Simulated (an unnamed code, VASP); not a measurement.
## TiSe2: VASP beside the unnamed code

Aim: how closely do two programs agree when they are given the same cell, functional and k mesh? The cell is taken from a series of runs on this material, whose earlier steps may have relaxed, scaled, displaced or heated it; both programs get it as it stands.

Main program and level: unnamed code; plane waves, with VASP 6.6.1 beside it; PBEsol.

## 1. The structure

The cell holds 3 atoms: 1 Ti and 2 Se. Its edges and angles: a = 3.570 Å, b = 3.492 Å, c = 29.927 Å, α = 90.0°, β = 90.0°, γ = 120.7°. Vacuum lies along c.

As a file:

```xyz
3
Lattice="3.5700 0.0000 0.0000 -1.7850 3.0017 0.0000 0.0000 0.0000 29.9272" Properties=species:S:1:pos:R:3
Ti    0.0000    0.0000   10.0000
Se    0.0000    2.0145   11.5283
Se    1.7850    0.9872    8.4717
```

## 2. VASP: zone-centre phonons, PBEsol

Second derivatives magnify differences that forces hide, and they need a tight electronic threshold.

Lines of VASP's logs that name or quote its potential files are left out.

The input, INCAR:

```
SYSTEM = TiSe2
PREC = Accurate
ENCUT = 500
EDIFF = 1E-08
NELM = 120
ISMEAR = 1
SIGMA = 0.2
LREAL = .FALSE.
ALGO = Normal
GGA = PS
NBANDS = 18
LASPH = .TRUE.
LORBIT = 11
LWAVE = .FALSE.
LCHARG = .FALSE.
ISIF = 2
LDIPOL = .TRUE.
IDIPOL = 3
DIPOL = 0.5 0.5 0.334
LVHAR = .TRUE.
IBRION = 8
GGA_COMPAT = .FALSE.
NELMDL = -8
KPAR = 2
```

The input, POSCAR:

```
TiSe2
1.0
    3.5700007173      0.0000000000      0.0000000000
   -1.7850003587      3.0016614687      0.0000000000
    0.0000000000      0.0000000000     29.9272000000
Ti Se
1 2
Direct
    0.0000000000      0.0000000000      0.3341441899
    0.3355585650      0.6711171300      0.3852115213
    0.6644414350      0.3288828700      0.2830768585
```

The input, KPOINTS:

```
Automatic mesh
0
Gamma
15 15 1
0 0 0
```

The projector-augmented-wave data sets are Ti_sv and Se (PBE family, release 64).

Command:

```
> mpirun -np 2 vasp_std
```

Numbers of over 12 decimals in the logs are rounded to 6 here.

What it wrote:

```text
[banner, memory and clock lines left out]
running    2 mpi-ranks, on    1 nodes
 distrk:  each k-point on    1 cores,    2 groups
 distr:  one band on    1 cores,    1 groups

 POSCAR found type information on POSCAR TiSe
 POSCAR found :  2 types and       3 ions
|                                                                             |
|               ----> ADVICE to this user running VASP <----                  |
|                                                                             |
|     You enforced a specific xc type in the INCAR file but a different       |
|     [... a line on the potential file left out ...]
|     I HOPE YOU KNOW WHAT YOU ARE DOING!                                     |
|                                                                             |

 LDA part: xc-table for (Slater+PW92), standard interpolation
 POSCAR, INCAR and KPOINTS ok, starting setup
 FFT: planning ... GRIDC
 FFT: planning ... GRID_SOFT
 FFT: planning ... GRID
 WAVECAR not read
 entering main loop
       N       E                     dE             d eps       ncg     rms          rms(c)
DAV:   1     0.166124130455E+03    0.16612E+03   -0.10251E+04  2816   0.959E+02
DAV:   2     0.223279033055E+01   -0.16389E+03   -0.15969E+03  3092   0.234E+02
DAV:   3    -0.214208033972E+02   -0.23654E+02   -0.23560E+02  4012   0.825E+01
DAV:   4    -0.224489164897E+02   -0.10281E+01   -0.10256E+01  3200   0.169E+01
DAV:   5    -0.225307453969E+02   -0.81829E-01   -0.81807E-01  3598   0.359E+00
DAV:   6    -0.225314725231E+02   -0.72713E-03   -0.72708E-03  3316   0.442E-01
DAV:   7    -0.225314984621E+02   -0.25939E-04   -0.25939E-04  3522   0.671E-02
DAV:   8    -0.225314986535E+02   -0.19143E-06   -0.19178E-06  3350   0.711E-03    0.126E+01
DAV:   9    -0.208078073466E+02    0.17237E+01   -0.31292E+01  2708   0.440E+01    0.110E+01
DAV:  10    -0.199275850251E+02    0.88022E+00   -0.25715E+01  3074   0.356E+01    0.572E+00
DAV:  11    -0.193829040912E+02    0.54468E+00   -0.37786E+00  2512   0.156E+01    0.156E+00
DAV:  12    -0.193655804338E+02    0.17324E-01   -0.14162E-01  2604   0.305E+00    0.837E-01
DAV:  13    -0.193584502533E+02    0.71302E-02   -0.27235E-02  2968   0.117E+00    0.318E-01
DAV:  14    -0.193572190519E+02    0.12312E-02   -0.25354E-03  3058   0.409E-01    0.105E-01
[...]
DAV:  24    -0.193577988891E+02   -0.11761E-04   -0.80604E-07  2714   0.484E-03    0.827E-04
DAV:  25    -0.193578027195E+02   -0.38303E-05   -0.14761E-07  2890   0.235E-03    0.443E-04
DAV:  26    -0.193578054299E+02   -0.27104E-05   -0.81754E-08  2584   0.143E-03    0.399E-04
DAV:  27    -0.193578066193E+02   -0.11894E-05   -0.30562E-08  2524   0.109E-03    0.120E-04
DAV:  28    -0.193578069187E+02   -0.29938E-06   -0.16112E-09  2162   0.260E-04    0.145E-04
DAV:  29    -0.193578070140E+02   -0.95369E-07   -0.55847E-11  1772   0.189E-04    0.279E-05
DAV:  30    -0.193578070379E+02   -0.23850E-07    0.85695E-10  1616   0.845E-05    0.212E-05
DAV:  31    -0.193578070457E+02   -0.78544E-08    0.97002E-10  1462   0.429E-05
   1 F= -.19357807E+02 E0= -.19358324E+02  d E =0.155185E-02
 Linear response reoptimize wavefunctions to high precision
DAV:   1    -0.193578070482E+02   -0.24888E-08    0.10135E-09  1800   0.237E-05
DAV:   2    -0.193578070482E+02    0.54570E-10    0.10268E-09  1532   0.966E-06
DAV:   3    -0.193578070482E+02   -0.18190E-10    0.10272E-09  1498   0.469E-06
 Linear response DOF=           6
 Linear response progress:
  Degree of freedom:   1/  6
       N       E                     dE             d eps       ncg     rms          rms(c)
RMM:   1    -0.717459107502E+00   -0.71746E+00    0.13384E+01  2323   0.132E+02
RMM:   2    -0.689212236702E+00    0.28247E-01   -0.33577E-01  3974   0.471E+00    0.230E-01
RMM:   3    -0.686406993966E+00    0.28052E-02   -0.23414E-02  4531   0.101E+00    0.119E-01
RMM:   4    -0.686296654561E+00    0.11034E-03   -0.14853E-02  5398   0.486E-01    0.333E-02
RMM:   5    -0.687508916016E+00   -0.12123E-02   -0.11028E-03  5627   0.173E-01    0.164E-02
[...]
RMM:   2    -0.780348894577E+00   -0.12361E-01   -0.32207E-01  4105   0.416E+00    0.437E-01
RMM:   3    -0.755740780865E+00    0.24608E-01   -0.65234E-02  4594   0.133E+00    0.304E-01
RMM:   4    -0.750625595043E+00    0.51152E-02   -0.12565E-02  4623   0.556E-01    0.104E-01
RMM:   5    -0.750762869147E+00   -0.13727E-03   -0.33224E-03  4989   0.283E-01    0.428E-02
RMM:   6    -0.751075650335E+00   -0.31278E-03   -0.75175E-04  5601   0.123E-01    0.299E-02
RMM:   7    -0.751705204283E+00   -0.62955E-03   -0.24404E-04  5053   0.753E-02    0.109E-02
RMM:   8    -0.751749551629E+00   -0.44347E-04   -0.89431E-05  5589   0.392E-02    0.712E-03
RMM:   9    -0.751788503990E+00   -0.38952E-04   -0.50689E-05  5549   0.239E-02    0.499E-03
RMM:  10    -0.752063795009E+00   -0.27529E-03   -0.39544E-05  4971   0.223E-02    0.236E-03
RMM:  11    -0.752088991444E+00   -0.25196E-04   -0.23707E-05  5285   0.129E-02    0.151E-03
RMM:  12    -0.752114977138E+00   -0.25986E-04   -0.17038E-05  5211   0.108E-02    0.616E-04
RMM:  13    -0.752122334227E+00   -0.73571E-05   -0.11047E-05  5766   0.722E-03    0.587E-04
RMM:  14    -0.752133521953E+00   -0.11188E-04   -0.78260E-06  5330   0.626E-03    0.248E-04
[...]
RMM:  30    -0.752118590425E+00   -0.19987E-07   -0.19310E-06  5423   0.687E-04    0.131E-04
RMM:  31    -0.752118623966E+00   -0.33541E-07   -0.75853E-07  5315   0.637E-04    0.141E-04
RMM:  32    -0.752118704465E+00   -0.80499E-07   -0.16345E-06  5494   0.592E-04    0.150E-04
RMM:  33    -0.752118757207E+00   -0.52741E-07   -0.65011E-08  5396   0.551E-04    0.160E-04
RMM:  34    -0.752118773205E+00   -0.15998E-07   -0.11062E-06  5005   0.514E-04    0.168E-04
 first order change of Fermi-energy   0.25362E+00
 force on displaced ion       1 direction 3 :   0.000  -0.422 -31.210
 Linear response progress:
  Degree of freedom:   4/  6
       N       E                     dE             d eps       ncg     rms          rms(c)
RMM:   1    -0.813388547967E-01   -0.81339E-01   -0.96214E-03 10027   0.149E+00
RMM:   2    -0.759784932588E-01    0.53604E-02   -0.51037E-03  7941   0.391E-01    0.765E-02
RMM:   3    -0.763247356822E-01   -0.34624E-03   -0.13126E-03  9372   0.144E-01    0.446E-02
[... 3 lines left out ...]
RMM:   7    -0.767339503038E-01   -0.55834E-05   -0.45145E-06  9729   0.925E-03    0.244E-03
RMM:   8    -0.767386472914E-01   -0.46970E-05   -0.28828E-06  9810   0.505E-03    0.884E-04
RMM:   9    -0.767402758481E-01   -0.16286E-05   -0.10434E-06 10775   0.258E-03    0.282E-04
RMM:  10    -0.767408682399E-01   -0.59239E-06   -0.10107E-06 10937   0.122E-03    0.143E-04
RMM:  11    -0.767412082352E-01   -0.34000E-06   -0.46217E-07 11028   0.659E-04    0.361E-05
RMM:  12    -0.767410862405E-01    0.12199E-06   -0.35256E-07 11046   0.375E-04    0.221E-05
RMM:  13    -0.767410936092E-01   -0.73687E-08   -0.20543E-07 11060   0.229E-04    0.842E-06
RMM:  14    -0.767410913112E-01    0.22981E-08   -0.21971E-07 11182   0.145E-04    0.791E-06
RMM:  15    -0.767410951788E-01   -0.38677E-08   -0.10888E-07 11179   0.999E-05    0.218E-06
RMM:  16    -0.767410981849E-01   -0.30061E-08   -0.10771E-07 11187   0.749E-05    0.173E-06
RMM:  17    -0.767411027032E-01   -0.45183E-08   -0.10726E-07 11096   0.616E-05    0.107E-06
RMM:  18    -0.767411013664E-01    0.13368E-08   -0.13091E-07 10687   0.535E-05    0.531E-07
RMM:  19    -0.767411027418E-01   -0.13754E-08    0.14200E-08 10641   0.492E-05    0.548E-07
 first order change of Fermi-energy  -0.10138E-02
 force on displaced ion       2 direction 1 :  -3.417   0.005   0.001
 Linear response progress:
  Degree of freedom:   5/  6
       N       E                     dE             d eps       ncg     rms          rms(c)
RMM:   1    -0.806848731550E-01   -0.80685E-01   -0.13525E-02  5686   0.149E+00
RMM:   2    -0.751495106239E-01    0.55354E-02   -0.50515E-03  4538   0.386E-01    0.757E-02
RMM:   3    -0.754934230069E-01   -0.34391E-03   -0.13192E-03  5267   0.144E-01    0.446E-02
RMM:   4    -0.758961766194E-01   -0.40275E-03   -0.32737E-04  4969   0.909E-02    0.235E-02
RMM:   5    -0.759183664238E-01   -0.22190E-04   -0.93509E-05  5241   0.539E-02    0.799E-03
RMM:   6    -0.758997471668E-01    0.18619E-04   -0.25139E-05  5770   0.238E-02    0.355E-03
RMM:   7    -0.759030352177E-01   -0.32881E-05   -0.52086E-06  5920   0.104E-02    0.960E-04
RMM:   8    -0.759071598904E-01   -0.41247E-05   -0.21788E-06  6159   0.455E-03    0.596E-04
RMM:   9    -0.759086782867E-01   -0.15184E-05   -0.12565E-06  6088   0.230E-03    0.274E-04
RMM:  10    -0.759097090071E-01   -0.10307E-05    0.10168E-06  6132   0.129E-03    0.739E-05
RMM:  11    -0.759092996103E-01    0.40940E-06    0.78724E-07  6169   0.718E-04    0.435E-05
RMM:  12    -0.759094404726E-01   -0.14086E-06   -0.44996E-07  6266   0.417E-04    0.174E-05
RMM:  13    -0.759094290409E-01    0.11432E-07    0.12148E-07  6283   0.243E-04    0.124E-05
RMM:  14    -0.759094329222E-01   -0.38813E-08   -0.30398E-09  6121   0.157E-04    0.566E-06
 first order change of Fermi-energy  -0.23628E-01
 force on displaced ion       2 direction 2 :   0.000  -3.341  -0.261
 Linear response progress:
  Degree of freedom:   6/  6
       N       E                     dE             d eps       ncg     rms          rms(c)
RMM:   1    -0.153942936323E+00   -0.15394E+00   -0.14895E-01  4998   0.255E+00
RMM:   2    -0.119460280998E+00    0.34483E-01   -0.22713E-02  4628   0.670E-01    0.208E-01
RMM:   3    -0.115698245667E+00    0.37620E-02   -0.11957E-02  4635   0.435E-01    0.161E-01
RMM:   4    -0.114747397694E+00    0.95085E-03   -0.14675E-03  4560   0.249E-01    0.636E-02
RMM:   5    -0.114796838731E+00   -0.49441E-04   -0.57454E-04  4745   0.149E-01    0.613E-02
RMM:   6    -0.114948697994E+00   -0.15186E-03   -0.24556E-04  4980   0.978E-02    0.155E-02
RMM:   7    -0.115076482479E+00   -0.12778E-03   -0.96602E-05  5929   0.470E-02    0.943E-03
RMM:   8    -0.115150377368E+00   -0.73895E-04   -0.21210E-05  5678   0.258E-02    0.319E-03
RMM:   9    -0.115183119569E+00   -0.32742E-04   -0.97886E-06  6009   0.125E-02    0.186E-03
RMM:  10    -0.115223913086E+00   -0.40794E-04   -0.74154E-06  5544   0.766E-03    0.748E-04
RMM:  11    -0.115232639060E+00   -0.87260E-05   -0.53968E-06  5791   0.400E-03    0.412E-04
RMM:  12    -0.115249929849E+00   -0.17291E-04   -0.22323E-06  5405   0.279E-03    0.400E-04
RMM:  13    -0.115251197681E+00   -0.12678E-05   -0.23794E-06  5555   0.194E-03    0.150E-04
RMM:  14    -0.115252908542E+00   -0.17109E-05   -0.10381E-06  5592   0.120E-03    0.129E-04
[...]
RMM:  24    -0.115248362622E+00   -0.63431E-07   -0.87911E-08  5696   0.405E-05    0.577E-07
RMM:  25    -0.115248406027E+00   -0.43406E-07    0.75480E-07  5889   0.374E-05    0.432E-07
RMM:  26    -0.115248426601E+00   -0.20573E-07    0.18628E-07  5576   0.356E-05    0.263E-07
RMM:  27    -0.115248454609E+00   -0.28008E-07    0.37378E-07  5283   0.352E-05    0.178E-07
RMM:  28    -0.115248458358E+00   -0.37493E-08    0.20322E-07  4542   0.345E-05    0.162E-07
RMM:  29    -0.115248459309E+00   -0.95070E-09    0.37844E-07  4264   0.345E-05    0.140E-07
RMM:  30    -0.115248460830E+00   -0.15216E-08   -0.34088E-07  4132   0.344E-05    0.118E-07
RMM:  31    -0.115248460551E+00    0.27989E-09    0.50142E-07  4010   0.344E-05    0.817E-08
 first order change of Fermi-energy   0.20929E-01
 force on displaced ion       2 direction 3 :   0.000  -0.285  -3.536
 Linear response finished
```

From OUTCAR (step 2):

```text
ion  position               nearest neighbor table
   1  0.000  0.000  0.334-   2 2.53   3 2.53   3 2.55   2 2.55   2 2.55   3 2.55
   2  0.336  0.671  0.385-   1 2.53   1 2.55   1 2.55
   3  0.664  0.329  0.283-   1 2.53   1 2.55   1 2.55

  LATTYP: Found a base centered orthorhombic cell.
 ALAT       =     3.5700007173
 B/A-ratio  =     1.6816027258
 C/A-ratio  =     8.3829675033

 Subroutine GETGRP returns: Found  4 space group operations
 (whereof  2 operations were pure point group operations)

The static configuration has the point symmetry C_1h.
 The point group associated with its full space group is C_2h.

 Found     64 irreducible k-points:

   k-points           NKPTS =     64   k-points in BZ     NKDIM =     64   number of bands    NBANDS=     18

   dimension x,y,z NGX =    28 NGY =   28 NGZ =  224
   dimension x,y,z NGXF=    56 NGYF=   56 NGZF=  448

   ENCUT  =  500.0 eV  36.75 Ry    6.06 a.u.   6.51  6.37 54.56*2*pi/ulx,y,z

   NELECT =      24.0000    total number of electrons

 k-points in reciprocal lattice and weights: Automatic mesh
   0.00000000  0.00000000  0.00000000       0.004
   0.06666667  0.00000000  0.00000000       0.018
   0.13333333  0.00000000  0.00000000       0.018
   0.20000000 -0.00000000  0.00000000       0.018
   0.26666667  0.00000000  0.00000000       0.018
   0.33333333  0.00000000  0.00000000       0.018
   0.40000000 -0.00000000  0.00000000       0.018
   0.46666667 -0.00000000  0.00000000       0.018
   0.00000000  0.06666667  0.00000000       0.009
[...]
0.00000000  0.46666667  0.00000000       0.009
   0.06666667  0.46666667  0.00000000       0.009

 dipolmoment           0.000000      0.000000      0.000001 electrons x Angstroem

 average (electrostatic) potential at core
       1 -84.7536       2 -61.0840       3 -61.0840

  Total       -1.1446044     -0.1987539      0.0693033      0.0000000      0.0035064     -0.0000000
  in kB       -5.7183391     -0.9929562      0.3462330      0.0000000      0.0175174     -0.0000000
  external PRESSURE =      -2.1216874 kB  Pullay stress =       0.0000000 kB

  energy-cutoff  :      500.00
  volume of cell :      320.70
      direct lattice vectors                 reciprocal lattice vectors
     3.570000717  0.000000000  0.000000000     0.280111989  0.166574414  0.000000000
    -1.785000359  3.001661469  0.000000000     0.000000000  0.333148828  0.000000000
     0.000000000  0.000000000 29.927200000     0.000000000  0.000000000  0.033414419

 POSITION                                       TOTAL-FORCE (eV/Angst)
 -----------------------------------------------------------------------------------
      0.00000      0.00000     10.00000         0.000000      0.000000      0.000000
     -0.00000      2.01447     11.52830        -0.000000      0.001072      0.026809
      1.78500      0.98720      8.47170         0.000000     -0.001072     -0.026809
 -----------------------------------------------------------------------------------
    total drift:                                0.000000     -0.000001      0.000089

 Eigenvectors and eigenvalues of the dynamical matrix
 ----------------------------------------------------

   1 f  =   12.879056 THz    80.921497 2PiTHz  429.599076 cm-1    53.263473 meV
             X         Y         Z           dx          dy          dz
      0.000000  0.000000 10.000000    -0.000000    0.019061    0.981866
     -0.000000  2.014466 11.528302     0.000000   -0.007520   -0.133160
      1.785000  0.987195  8.471698     0.000000   -0.007520   -0.133160

   2 f  =    5.736916 THz    36.046105 2PiTHz  191.362911 cm-1    23.725966 meV
             X         Y         Z           dx          dy          dz
      0.000000  0.000000 10.000000     0.000000    0.000000    0.000000
     -0.000000  2.014466 11.528302     0.000000   -0.029338   -0.706498
      1.785000  0.987195  8.471698    -0.000000    0.029338    0.706498

   3 f  =    4.332914 THz    27.224502 2PiTHz  144.530458 cm-1    17.919485 meV
             X         Y         Z           dx          dy          dz
      0.000000  0.000000 10.000000    -0.879187    0.000000   -0.000000
     -0.000000  2.014466 11.528302     0.336920   -0.000000   -0.000000
      1.785000  0.987195  8.471698     0.336920   -0.000000   -0.000000

   4 f  =    4.140692 THz    26.016733 2PiTHz  138.118606 cm-1    17.124517 meV
             X         Y         Z           dx          dy          dz
      0.000000  0.000000 10.000000     0.000000   -0.000000    0.000000
     -0.000000  2.014466 11.528302    -0.000000    0.706498   -0.029338
      1.785000  0.987195  8.471698     0.000000   -0.706498    0.029338

   5 f  =    4.110120 THz    25.824645 2PiTHz  137.098844 cm-1    16.998083 meV
             X         Y         Z           dx          dy          dz
      0.000000  0.000000 10.000000    -0.000000   -0.000000    0.000000
     -0.000000  2.014466 11.528302     0.707107    0.000000   -0.000000
      1.785000  0.987195  8.471698    -0.707107   -0.000000    0.000000

   6 f  =    3.894453 THz    24.469572 2PiTHz  129.904982 cm-1    16.106158 meV
             X         Y         Z           dx          dy          dz
      0.000000  0.000000 10.000000    -0.000000   -0.875473    0.030289
     -0.000000  2.014466 11.528302     0.000000    0.339743    0.029824
      1.785000  0.987195  8.471698     0.000000    0.339743    0.029824

   7 f/i=    0.005342 THz     0.033565 2PiTHz    0.178190 cm-1     0.022093 meV
             X         Y         Z           dx          dy          dz
      0.000000  0.000000 10.000000    -0.000000    0.481142    0.000244
     -0.000000  2.014466 11.528302    -0.000000    0.619880    0.000330
      1.785000  0.987195  8.471698    -0.000000    0.619880    0.000330

   8 f/i=    0.028954 THz     0.181925 2PiTHz    0.965809 cm-1     0.119745 meV
             X         Y         Z           dx          dy          dz
      0.000000  0.000000 10.000000     0.476477    0.000000   -0.000000
     -0.000000  2.014466 11.528302     0.621679    0.000000   -0.000000
      1.785000  0.987195  8.471698     0.621679    0.000000   -0.000000

   9 f/i=    4.190394 THz    26.329021 2PiTHz  139.776492 cm-1    17.330068 meV
             X         Y         Z           dx          dy          dz
      0.000000  0.000000 10.000000    -0.000000    0.041062    0.187141
     -0.000000  2.014466 11.528302     0.000000   -0.016342    0.693815
      1.785000  0.987195  8.471698     0.000000   -0.016342    0.693815

 ELASTIC MODULI CONTR FROM IONIC RELAXATION (kBar)
 Direction    XX          YY          ZZ          XY          YZ          ZX
 --------------------------------------------------------------------------------
 XX         -89.3697    -68.9776   -146.7128      0.0000     35.5710     -0.0000
 YY         -68.9776    -97.5621   -151.6158      0.0000    -46.3091      0.0000
 ZZ        -146.7128   -151.6158   -274.0820      0.0000     -5.4767      0.0000
 XY           0.0000      0.0000      0.0000    -11.1474      0.0000     35.6186
 YZ          35.5710    -46.3091     -5.4767      0.0000   -136.9160      0.0000
 ZX          -0.0000      0.0000      0.0000     35.6186      0.0000   -113.8100
 --------------------------------------------------------------------------------

 vacuum level on the upper side and lower side of the slab         2.028         2.028
```

This run has no spin polarisation, so a moment on Ti, if there is one, isn't seen. Energies printed during the response cycles are not total energies of the cell. The PAW data sets were made with PBE, which is usual practice but a small mismatch for other functionals.

## Rerun: the dipole correction in a response run

The input of VASP's phonon run in step 2 combines linear response (IBRION = 8) with the dipole correction (LDIPOL). VASP doesn't warn of that, but in this version the combination can spoil the modes that move atoms along the normal. The modes show it: a free slab can be moved in any direction at no cost, so three of them must be zero, yet only two lie within 10 cm⁻¹ of zero.

The rerun leaves the dipole correction out. Changes to INCAR:

```diff
-LDIPOL = .TRUE.
-IDIPOL = 3
-DIPOL = 0.5 0.5 0.334
-LVHAR = .TRUE.
-KPAR = 2
+KPAR = 8
```

KPAR shares the k points among the ranks. Before and after:

| run | LDIPOL |
| --- | --- |
| first run | on |
| rerun | off |
| finite displacements | on |

The modes in cm⁻¹, with imaginary ones negative and each column sorted, so that a row need not be the same vibration throughout:

| no. | first run | rerun | finite displacements |
| --- | --- | --- | --- |
| 1 | -139.8 | -0.5 | -0.3 |
| 2 | -1.0 | -0.1 | -0.2 |
| 3 | -0.2 | 0.0 | 0.0 |
| 4 | 129.9 | 128.5 | 128.5 |
| 5 | 137.1 | 137.1 | 136.3 |
| 6 | 138.1 | 138.1 | 136.7 |
| 7 | 144.5 | 143.6 | 138.2 |
| 8 | 191.4 | 191.3 | 191.2 |
| 9 | 429.6 | 298.6 | 298.6 |

Finite displacements (IBRION = 6) are an independent check, and do work with the dipole correction. Row by row, the rerun and that check differ most at no. 7 (143.6 against 138.2 cm⁻¹). Where the two methods differ, the frequency stays in doubt. The first run was on 2 MPI ranks of Intel Xeon Platinum 8559C (Emerald Rapids), shared host. The new runs used another build of VASP 6.6.1, on 8 MPI ranks of AMD EPYC (Zen 3) in a virtual machine, shared host.

Row by row, the first run and the rerun differ most at no. 1 (-139.8 against -0.5 cm⁻¹) and no. 9 (429.6 against 298.6 cm⁻¹). These values supersede the first ones. Other numbers and conclusions above still rest on the first settings, and may be off too.

[end of part 1 of 2]

[Lines on the potential files, build, host, timing and source positions are cut from VASP's logs without a mark.]

[Logs are printed without paths, hosts, clocks, repeated set-up lines and the standing remarks that a program may print on its own settings, such as how far it seeks lower states.]

[Hosts, paths, dates, database ids (printed as entryN), source tags and the programs' standing remarks are cut or masked in the printed files.]

[VASP runs that did not converge can be left out without a line of their own.]
